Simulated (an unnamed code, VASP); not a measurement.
# SnS2 in two plane-wave programs

One calculation is typed for both programs; each brings its own data sets. How far apart do they land? The cell is taken from a series of runs on this material, whose earlier steps may have relaxed, scaled, displaced or heated it; both programs get it as it stands.

Method: plane waves, with VASP 6.6.1 beside it; PBE, in the unnamed code.

## Step 1: The structure

The cell holds 3 atoms: 1 Sn and 2 S. Cell: a = 3.664 Å, b = 3.664 Å, c = 29.504 Å, α = 90.0°, β = 90.0°, γ = 120.0°. Vacuum lies along c.

Coordinates:

```xyz
3
Lattice="3.6645 0.0000 0.0000 -1.8322 3.1735 0.0000 0.0000 0.0000 29.5040" Properties=species:S:1:pos:R:3
Sn    0.0000    0.0000   10.0000
S     0.0000    2.1157   11.4912
S     1.8322    1.0578    8.5088
```

## Step 2: VASP: zone-centre phonons, PBE, pair 1

Second derivatives magnify differences that forces hide, and they need a tight electronic threshold.

Lines of VASP's logs that name or quote its potential files are left out.

The input, INCAR:

```
SYSTEM = SnS2
PREC = Accurate
ENCUT = 500
EDIFF = 1E-08
NELM = 120
ISMEAR = 0
SIGMA = 0.01
LREAL = .FALSE.
ALGO = Normal
GGA = PE
NBANDS = 19
LORBIT = 11
LWAVE = .FALSE.
LCHARG = .FALSE.
ISIF = 2
LDIPOL = .TRUE.
IDIPOL = 3
DIPOL = 0.5 0.5 0.339
LVHAR = .TRUE.
IBRION = 8
LASPH = .TRUE.
GGA_COMPAT = .FALSE.
EFERMI = MIDGAP
NELMDL = -8
KPAR = 2
```

The input, POSCAR:

```
SnS2
1.0
    3.6644609708      0.0000000000      0.0000000000
   -1.8322304854      3.1735162919      0.0000000000
    0.0000000000      0.0000000000     29.5040000000
Sn S
1 2
Direct
    0.0000000000      0.0000000000      0.3389370933
    0.3333333333      0.6666666667      0.3894778003
    0.6666666667      0.3333333333      0.2883963863
```

The input, KPOINTS:

```
Automatic mesh
0
Gamma
9 9 1
0 0 0
```

PAW data sets: Sn_d and S (PBE family, release 64).

Command:

```sh
> mpirun -np 2 vasp_std
```

Numbers of over 12 decimals in the logs are rounded to 6 here.

What it wrote:

```text
[banner, memory and clock lines left out]
running    2 mpi-ranks, on    1 nodes
 distrk:  each k-point on    1 cores,    2 groups
 distr:  one band on    1 cores,    1 groups

 POSCAR found type information on POSCAR SnS
 POSCAR found :  2 types and       3 ions
 LDA part: xc-table for (Slater+PW92), standard interpolation
 POSCAR, INCAR and KPOINTS ok, starting setup
 FFT: planning ... GRIDC
 FFT: planning ... GRID_SOFT
 FFT: planning ... GRID
 WAVECAR not read
 entering main loop
       N       E                     dE             d eps       ncg     rms          rms(c)
DAV:   1     0.182957944770E+03    0.18296E+03   -0.10496E+04   544   0.101E+03
DAV:   2     0.998518088919E+01   -0.17297E+03   -0.16790E+03   594   0.226E+02
DAV:   3    -0.130675746834E+02   -0.23053E+02   -0.22987E+02   588   0.939E+01
DAV:   4    -0.137126773407E+02   -0.64510E+00   -0.64446E+00   674   0.190E+01
DAV:   5    -0.137238758365E+02   -0.11198E-01   -0.11198E-01   698   0.243E+00
DAV:   6    -0.137241240385E+02   -0.24820E-03   -0.24820E-03   679   0.284E-01
DAV:   7    -0.137241289218E+02   -0.48833E-05   -0.48832E-05   706   0.399E-02
DAV:   8    -0.137241290330E+02   -0.11121E-06   -0.11133E-06   674   0.566E-03    0.830E+00
DAV:   9    -0.132323010523E+02    0.49183E+00   -0.11089E+00   693   0.112E+01    0.609E+00
DAV:  10    -0.132216824910E+02    0.10619E-01   -0.48506E-01   585   0.460E+00    0.903E-01
DAV:  11    -0.132062904998E+02    0.15392E-01   -0.83574E-02   642   0.283E+00    0.701E-01
DAV:  12    -0.132068123830E+02   -0.52188E-03   -0.53046E-03   523   0.474E-01    0.158E-01
DAV:  13    -0.132068334893E+02   -0.21106E-04   -0.63081E-04   654   0.250E-01    0.104E-01
DAV:  14    -0.132069009764E+02   -0.67487E-04   -0.12643E-04   550   0.724E-02    0.330E-02
[...]
DAV:  22    -0.132070585878E+02   -0.37636E-05   -0.50620E-08   512   0.848E-04    0.917E-04
DAV:  23    -0.132070605375E+02   -0.19497E-05   -0.36880E-08   515   0.568E-04    0.589E-04
DAV:  24    -0.132070614629E+02   -0.92542E-06   -0.11289E-08   484   0.416E-04    0.104E-04
DAV:  25    -0.132070617324E+02   -0.26946E-06   -0.11366E-09   552   0.167E-04    0.140E-04
DAV:  26    -0.132070620830E+02   -0.35065E-06   -0.33242E-09   498   0.174E-04    0.346E-05
DAV:  27    -0.132070621718E+02   -0.88785E-07   -0.44607E-10   516   0.893E-05    0.511E-05
DAV:  28    -0.132070622019E+02   -0.30084E-07    0.67930E-11   502   0.590E-05    0.128E-05
DAV:  29    -0.132070622063E+02   -0.43888E-08    0.28243E-10   448   0.282E-05
   1 F= -.13207062E+02 E0= -.13207062E+02  d E =0.000000E+00
 Linear response reoptimize wavefunctions to high precision
DAV:   1    -0.132070622090E+02   -0.27262E-08    0.30285E-10   483   0.209E-05
DAV:   2    -0.132070622090E+02    0.40018E-10    0.29672E-10   372   0.722E-06
 Linear response DOF=           4
 Linear response progress:
  Degree of freedom:   1/  4
       N       E                     dE             d eps       ncg     rms          rms(c)
RMM:   1    -0.206887847149E+00   -0.20689E+00    0.94725E-01  1140   0.141E+01
RMM:   2    -0.212151485161E+00   -0.52636E-02   -0.15473E-02  1711   0.969E-01    0.100E-01
RMM:   3    -0.212003421598E+00    0.14806E-03   -0.13625E-03  1848   0.256E-01    0.567E-02
RMM:   4    -0.211668941219E+00    0.33448E-03   -0.14308E-04  1865   0.891E-02    0.223E-02
RMM:   5    -0.211557031527E+00    0.11191E-03   -0.25003E-05  1882   0.355E-02    0.643E-03
RMM:   6    -0.211561292327E+00   -0.42608E-05   -0.30330E-06  2045   0.134E-02    0.211E-03
RMM:   7    -0.211569411332E+00   -0.81190E-05   -0.41549E-07  2066   0.508E-03    0.483E-04
RMM:   8    -0.211573450618E+00   -0.40393E-05   -0.13940E-07  2128   0.214E-03    0.809E-05
RMM:   9    -0.211573827256E+00   -0.37664E-06    0.14076E-07  2053   0.905E-04    0.622E-05
RMM:  10    -0.211573827579E+00   -0.32281E-09    0.86760E-08  2160   0.400E-04    0.341E-05
 first order change of Fermi-energy   0.50095E-04
 force on displaced ion       1 direction 1 :  -6.010   0.000   0.000
 Linear response progress:
  Degree of freedom:   2/  4
       N       E                     dE             d eps       ncg     rms          rms(c)
RMM:   1    -0.246156863764E+00   -0.24616E+00    0.14810E+00   603   0.151E+01
RMM:   2    -0.257287481686E+00   -0.11131E-01   -0.38507E-02   916   0.128E+00    0.465E-01
RMM:   3    -0.233487934773E+00    0.23800E-01   -0.22629E-02   932   0.685E-01    0.246E-01
RMM:   4    -0.230407801909E+00    0.30801E-02   -0.54191E-04   930   0.263E-01    0.118E-01
RMM:   5    -0.229410985226E+00    0.99682E-03   -0.12361E-03   952   0.168E-01    0.903E-02
RMM:   6    -0.229284605666E+00    0.12638E-03   -0.16522E-04   954   0.600E-02    0.397E-02
RMM:   7    -0.229055821731E+00    0.22878E-03   -0.26093E-04   912   0.707E-02    0.704E-03
RMM:   8    -0.229109500360E+00   -0.53679E-04   -0.41440E-05   993   0.249E-02    0.128E-02
RMM:   9    -0.229141211040E+00   -0.31711E-04   -0.15714E-05   920   0.101E-02    0.250E-03
RMM:  10    -0.229160103851E+00   -0.18893E-04   -0.17913E-05   951   0.630E-03    0.182E-03
RMM:  11    -0.229175803256E+00   -0.15699E-04   -0.57793E-06   923   0.487E-03    0.106E-03
RMM:  12    -0.229180020569E+00   -0.42173E-05    0.11464E-05   936   0.304E-03    0.434E-04
RMM:  13    -0.229179626223E+00    0.39435E-06   -0.82578E-06  1009   0.115E-03    0.420E-04
RMM:  14    -0.229176943723E+00    0.26825E-05   -0.37017E-06   922   0.907E-04    0.341E-04
[...]
RMM:  19    -0.229169877358E+00    0.30018E-06    0.97772E-08   927   0.652E-05    0.245E-05
RMM:  20    -0.229169861411E+00    0.15948E-07    0.33277E-08   986   0.283E-05    0.519E-06
RMM:  21    -0.229169843321E+00    0.18089E-07   -0.97070E-10   880   0.205E-05    0.306E-06
RMM:  22    -0.229169857707E+00   -0.14385E-07    0.31976E-08   942   0.119E-05    0.117E-06
RMM:  23    -0.229169869426E+00   -0.11719E-07   -0.23692E-10   941   0.858E-06    0.136E-06
RMM:  24    -0.229169885983E+00   -0.16558E-07    0.10651E-08   883   0.712E-06    0.689E-07
RMM:  25    -0.229169902268E+00   -0.16284E-07    0.74988E-09   819   0.620E-06    0.465E-07
RMM:  26    -0.229169911320E+00   -0.90527E-08    0.50435E-09   777   0.592E-06    0.178E-07
 first order change of Fermi-energy   0.17250E+00
 force on displaced ion       1 direction 3 :  -0.000   0.000 -12.033
 Linear response progress:
  Degree of freedom:   3/  4
       N       E                     dE             d eps       ncg     rms          rms(c)
RMM:   1    -0.101606281112E+00   -0.10161E+00    0.15434E-02  3600   0.186E+00
RMM:   2    -0.100898003096E+00    0.70828E-03   -0.33012E-03  2802   0.378E-01    0.126E-01
RMM:   3    -0.101276741368E+00   -0.37874E-03   -0.33079E-04  2991   0.121E-01    0.572E-02
RMM:   4    -0.101653479274E+00   -0.37674E-03   -0.84882E-05  3077   0.574E-02    0.149E-02
RMM:   5    -0.101733829117E+00   -0.80350E-04   -0.70490E-06  3203   0.187E-02    0.716E-03
RMM:   6    -0.101715477765E+00    0.18351E-04   -0.11603E-06  3187   0.634E-03    0.324E-03
RMM:   7    -0.101728863858E+00   -0.13386E-04   -0.54656E-07  3183   0.267E-03    0.379E-04
RMM:   8    -0.101726613672E+00    0.22502E-05    0.22023E-07  3412   0.806E-04    0.183E-04
RMM:   9    -0.101725856310E+00    0.75736E-06   -0.15783E-07  3298   0.286E-04    0.346E-05
RMM:  10    -0.101726414957E+00   -0.55865E-06   -0.24067E-07  3408   0.110E-04    0.247E-05
RMM:  11    -0.101726433398E+00   -0.18440E-07    0.31712E-07  3509   0.434E-05    0.121E-05
RMM:  12    -0.101726394700E+00    0.38698E-07    0.10806E-08  3438   0.218E-05    0.275E-06
RMM:  13    -0.101726401124E+00   -0.64241E-08   -0.77606E-08  3243   0.135E-05    0.129E-06
 first order change of Fermi-energy  -0.40838E-04
 force on displaced ion       2 direction 1 :  -3.550  -0.000  -0.001
 Linear response progress:
  Degree of freedom:   4/  4
       N       E                     dE             d eps       ncg     rms          rms(c)
RMM:   1    -0.164834550438E+00   -0.16483E+00   -0.12184E-01  1084   0.216E+00
RMM:   2    -0.133977784505E+00    0.30857E-01   -0.11613E-02   930   0.609E-01    0.225E-01
RMM:   3    -0.132490781639E+00    0.14870E-02   -0.26003E-03   865   0.221E-01    0.112E-01
RMM:   4    -0.132381272064E+00    0.10951E-03   -0.32470E-04   879   0.971E-02    0.447E-02
RMM:   5    -0.132514233831E+00   -0.13296E-03   -0.62938E-05   948   0.408E-02    0.229E-02
RMM:   6    -0.132702396633E+00   -0.18816E-03   -0.20551E-05   920   0.228E-02    0.732E-03
RMM:   7    -0.132771172495E+00   -0.68776E-04   -0.25063E-06   935   0.717E-03    0.273E-03
RMM:   8    -0.132805642834E+00   -0.34470E-04   -0.10198E-06   898   0.381E-03    0.133E-03
RMM:   9    -0.132853819088E+00   -0.48176E-04   -0.11523E-06   922   0.339E-03    0.109E-03
RMM:  10    -0.132879214979E+00   -0.25396E-04   -0.14210E-06   910   0.257E-03    0.762E-04
RMM:  11    -0.132888481884E+00   -0.92669E-05    0.22374E-07   958   0.115E-03    0.222E-04
RMM:  12    -0.132893759744E+00   -0.52779E-05   -0.73739E-07   925   0.121E-03    0.137E-04
RMM:  13    -0.132892100355E+00    0.16594E-05   -0.38298E-06   954   0.521E-04    0.951E-05
RMM:  14    -0.132891408493E+00    0.69186E-06   -0.75201E-07   940   0.382E-04    0.698E-05
[...]
RMM:  18    -0.132888607747E+00    0.15623E-06    0.76502E-08   923   0.512E-05    0.351E-06
RMM:  19    -0.132888622500E+00   -0.14753E-07    0.12578E-07   963   0.289E-05    0.268E-06
RMM:  20    -0.132888685961E+00   -0.63461E-07    0.16485E-08   961   0.211E-05    0.115E-06
RMM:  21    -0.132888793529E+00   -0.10757E-06    0.55956E-08   915   0.194E-05    0.133E-06
RMM:  22    -0.132888836290E+00   -0.42761E-07    0.27521E-08   916   0.150E-05    0.544E-07
RMM:  23    -0.132888922845E+00   -0.86555E-07    0.52352E-08   870   0.158E-05    0.326E-07
RMM:  24    -0.132888934756E+00   -0.11911E-07    0.49715E-08   733   0.135E-05    0.330E-07
RMM:  25    -0.132888942051E+00   -0.72950E-08    0.44235E-08   737   0.133E-05    0.746E-08
 first order change of Fermi-energy   0.17818E+00
 force on displaced ion       2 direction 3 :   0.000   0.000 -11.554
 Linear response finished
```

From OUTCAR (step 2):

```text
ion  position               nearest neighbor table
   1  0.000  0.000  0.339-   3 2.59   2 2.59   3 2.59   2 2.59   3 2.59   2 2.59
   2  0.333  0.667  0.389-   1 2.59   1 2.59   1 2.59
   3  0.667  0.333  0.288-   1 2.59   1 2.59   1 2.59

  LATTYP: Found a hexagonal cell.
 ALAT       =     3.6644609708
 C/A-ratio  =     8.0513887950

 Subroutine GETGRP returns: Found 12 space group operations
 (whereof  6 operations were pure point group operations)

The static configuration has the point symmetry C_3v.
 The point group associated with its full space group is D_3d.

 Found     12 irreducible k-points:

   k-points           NKPTS =     12   k-points in BZ     NKDIM =     12   number of bands    NBANDS=     19

   dimension x,y,z NGX =    28 NGY =   28 NGZ =  216
   dimension x,y,z NGXF=    56 NGYF=   56 NGZF=  432

   ENCUT  =  500.0 eV  36.75 Ry    6.06 a.u.   6.68  6.68 53.79*2*pi/ulx,y,z

   NELECT =      26.0000    total number of electrons

 k-points in reciprocal lattice and weights: Automatic mesh
   0.00000000  0.00000000  0.00000000       0.012
   0.11111111  0.00000000  0.00000000       0.074
   0.22222222 -0.00000000  0.00000000       0.074
   0.33333333 -0.00000000  0.00000000       0.074
   0.44444444 -0.00000000  0.00000000       0.074
   0.11111111  0.11111111  0.00000000       0.074
   0.22222222  0.11111111  0.00000000       0.148
   0.33333333  0.11111111  0.00000000       0.148
   0.44444444  0.11111111  0.00000000       0.074
   0.22222222  0.22222222  0.00000000       0.074
   0.33333333  0.22222222  0.00000000       0.148
   0.33333333  0.33333333  0.00000000       0.025

 dipolmoment           0.000000      0.000000      0.000000 electrons x Angstroem

 average (electrostatic) potential at core
       1-110.8663       2 -94.7947       3 -94.7947

  Total        0.5972348      0.5972348     -0.0462797     -0.0000000      0.0000000     -0.0000000
  in kB        2.7888422      2.7888422     -0.2161073     -0.0000000      0.0000000     -0.0000000
  external PRESSURE =       1.7871924 kB  Pullay stress =       0.0000000 kB

  energy-cutoff  :      500.00
  volume of cell :      343.11
      direct lattice vectors                 reciprocal lattice vectors
     3.664460971  0.000000000  0.000000000     0.272891432  0.157553941  0.000000000
    -1.832230485  3.173516292  0.000000000     0.000000000  0.315107883  0.000000000
     0.000000000  0.000000000 29.504000000     0.000000000  0.000000000  0.033893709

 POSITION                                       TOTAL-FORCE (eV/Angst)
 -----------------------------------------------------------------------------------
      0.00000      0.00000     10.00000         0.000000      0.000000      0.000000
     -0.00000      2.11568     11.49115        -0.000000      0.000000     -0.007485
      1.83223      1.05784      8.50885         0.000000     -0.000000      0.007485
 -----------------------------------------------------------------------------------
    total drift:                                0.000000     -0.000000      0.000089

 Eigenvectors and eigenvalues of the dynamical matrix
 ----------------------------------------------------

   1 f  =   11.046103 THz    69.404710 2PiTHz  368.458325 cm-1    45.682989 meV
             X         Y         Z           dx          dy          dz
      0.000000  0.000000 10.000000     0.000000    0.000000   -0.468884
     -0.000000  2.115678 11.491153     0.000000    0.000000    0.624559
      1.832230  1.057839  8.508847    -0.000000   -0.000000    0.624559

   2 f  =    9.028131 THz    56.725418 2PiTHz  301.146024 cm-1    37.337332 meV
             X         Y         Z           dx          dy          dz
      0.000000  0.000000 10.000000     0.000000    0.000000    0.000000
     -0.000000  2.115678 11.491153     0.000000    0.000000    0.707107
      1.832230  1.057839  8.508847    -0.000000   -0.000000   -0.707107

   3 f  =    5.918044 THz    37.184169 2PiTHz  197.404712 cm-1    24.475054 meV
             X         Y         Z           dx          dy          dz
      0.000000  0.000000 10.000000    -0.000003    0.594399   -0.000000
     -0.000000  2.115678 11.491153     0.000003   -0.568634   -0.000000
      1.832230  1.057839  8.508847     0.000003   -0.568634    0.000000

   4 f  =    5.918044 THz    37.184169 2PiTHz  197.404712 cm-1    24.475054 meV
             X         Y         Z           dx          dy          dz
      0.000000  0.000000 10.000000    -0.594399   -0.000003   -0.000000
     -0.000000  2.115678 11.491153     0.568634    0.000003    0.000000
      1.832230  1.057839  8.508847     0.568634    0.000003   -0.000000

   5 f  =    5.609561 THz    35.245909 2PiTHz  187.114799 cm-1    23.199268 meV
             X         Y         Z           dx          dy          dz
      0.000000  0.000000 10.000000     0.000000   -0.000000   -0.000000
     -0.000000  2.115678 11.491153     0.000006    0.707107   -0.000000
      1.832230  1.057839  8.508847    -0.000006   -0.707107    0.000000

   6 f  =    5.609561 THz    35.245909 2PiTHz  187.114799 cm-1    23.199268 meV
             X         Y         Z           dx          dy          dz
      0.000000  0.000000 10.000000    -0.000000   -0.000000   -0.000000
     -0.000000  2.115678 11.491153    -0.707107    0.000006    0.000000
      1.832230  1.057839  8.508847     0.707107   -0.000006   -0.000000

   7 f/i=    0.015858 THz     0.099638 2PiTHz    0.528961 cm-1     0.065583 meV
             X         Y         Z           dx          dy          dz
      0.000000  0.000000 10.000000    -0.804155   -0.004856    0.000000
     -0.000000  2.115678 11.491153    -0.420296   -0.002538    0.000000
      1.832230  1.057839  8.508847    -0.420296   -0.002538    0.000000

   8 f/i=    0.015858 THz     0.099638 2PiTHz    0.528961 cm-1     0.065583 meV
             X         Y         Z           dx          dy          dz
      0.000000  0.000000 10.000000    -0.004856    0.804155    0.000000
     -0.000000  2.115678 11.491153    -0.002538    0.420296    0.000000
      1.832230  1.057839  8.508847    -0.002538    0.420296    0.000000

   9 f/i=    1.622163 THz    10.192348 2PiTHz   54.109520 cm-1     6.708722 meV
             X         Y         Z           dx          dy          dz
      0.000000  0.000000 10.000000     0.000000   -0.000000    0.883260
     -0.000000  2.115678 11.491153     0.000000   -0.000000    0.331551
      1.832230  1.057839  8.508847     0.000000   -0.000000    0.331551

 ELASTIC MODULI CONTR FROM IONIC RELAXATION (kBar)
 Direction    XX          YY          ZZ          XY          YZ          ZX
 --------------------------------------------------------------------------------
 XX         -61.6492    -61.0561   -128.7671     -0.0000      4.3384      0.0000
 YY         -61.0561    -61.6492   -128.7671     -0.0000     -4.3384      0.0000
 ZZ        -128.7671   -128.7671   -270.2566     -0.0000      0.0000      0.0000
 XY          -0.0000     -0.0000     -0.0000     -0.2966     -0.0000      5.4086
 YZ           4.3384     -4.3384      0.0000     -0.0000    -63.4597      0.0000
 ZX           0.0000      0.0000      0.0000      5.4086      0.0000    -98.6329
 --------------------------------------------------------------------------------

 vacuum level on the upper side and lower side of the slab         2.231         2.231
```

The gap is read on the k-mesh alone, so it is an upper bound where the band edges lie off the mesh. Energies printed during the response cycles are not total energies of the cell.

## Rerun: the dipole correction in a response run

The input of VASP's phonon run in step 2 combines linear response (IBRION = 8) with the dipole correction (LDIPOL). VASP doesn't warn of that, but in this version the combination can spoil the modes that move atoms along the normal. The modes show it: a free slab can be moved in any direction at no cost, so three of them must be zero, yet only two lie within 10 cm⁻¹ of zero.

The rerun leaves the dipole correction out. Changes to INCAR:

```diff
-LDIPOL = .TRUE.
-IDIPOL = 3
-DIPOL = 0.5 0.5 0.339
-LVHAR = .TRUE.
-KPAR = 2
+KPAR = 4
```

KPAR shares the k points among the ranks. The runs of the test:

| run | LDIPOL |
| --- | --- |
| first run | on |
| rerun | off |
| finite displacements | on |

The modes in cm⁻¹, with imaginary ones negative and each column sorted, so that a row need not be the same vibration throughout:

| no. | first run | rerun | finite displacements |
| --- | --- | --- | --- |
| 1 | -54.1 | -0.5 | -0.4 |
| 2 | -0.5 | -0.5 | -0.4 |
| 3 | -0.5 | -0.3 | -0.1 |
| 4 | 187.1 | 187.1 | 187.1 |
| 5 | 187.1 | 187.1 | 187.1 |
| 6 | 197.4 | 197.4 | 197.2 |
| 7 | 197.4 | 197.4 | 197.2 |
| 8 | 301.1 | 300.9 | 300.9 |
| 9 | 368.5 | 350.7 | 351.2 |

Finite displacements (IBRION = 6) are an independent check, and do work with the dipole correction. Row by row, the rerun and that check differ by at most 0.6 cm⁻¹. Differences are taken before rounding. The first run was on 2 MPI ranks of Intel Xeon Platinum 8259CL at 2.50GHz (Skylake/Cascade Lake), shared host. The new runs used another build of VASP 6.6.1, on 4 MPI ranks of AMD EPYC (Zen 4) in a virtual machine, shared host.

Row by row, the first run and the rerun differ most at no. 1 (-54.1 against -0.5 cm⁻¹) and no. 9 (368.5 against 350.7 cm⁻¹). The new values replace the first ones. The other numbers above are still those of the first settings.

(Part 1 of 2 ends here.)

[Lines on the potential files, build, host, timing and source positions are cut from VASP's logs without a mark.]

[Logs are printed without paths, hosts, clocks, repeated set-up lines and the standing remarks that a program may print on its own settings, such as how far it seeks lower states.]

[Hosts, paths, dates, database ids (printed as entryN), source tags and the programs' standing remarks are cut or masked in the printed files.]

[VASP runs that did not converge can be left out without a line of their own.]
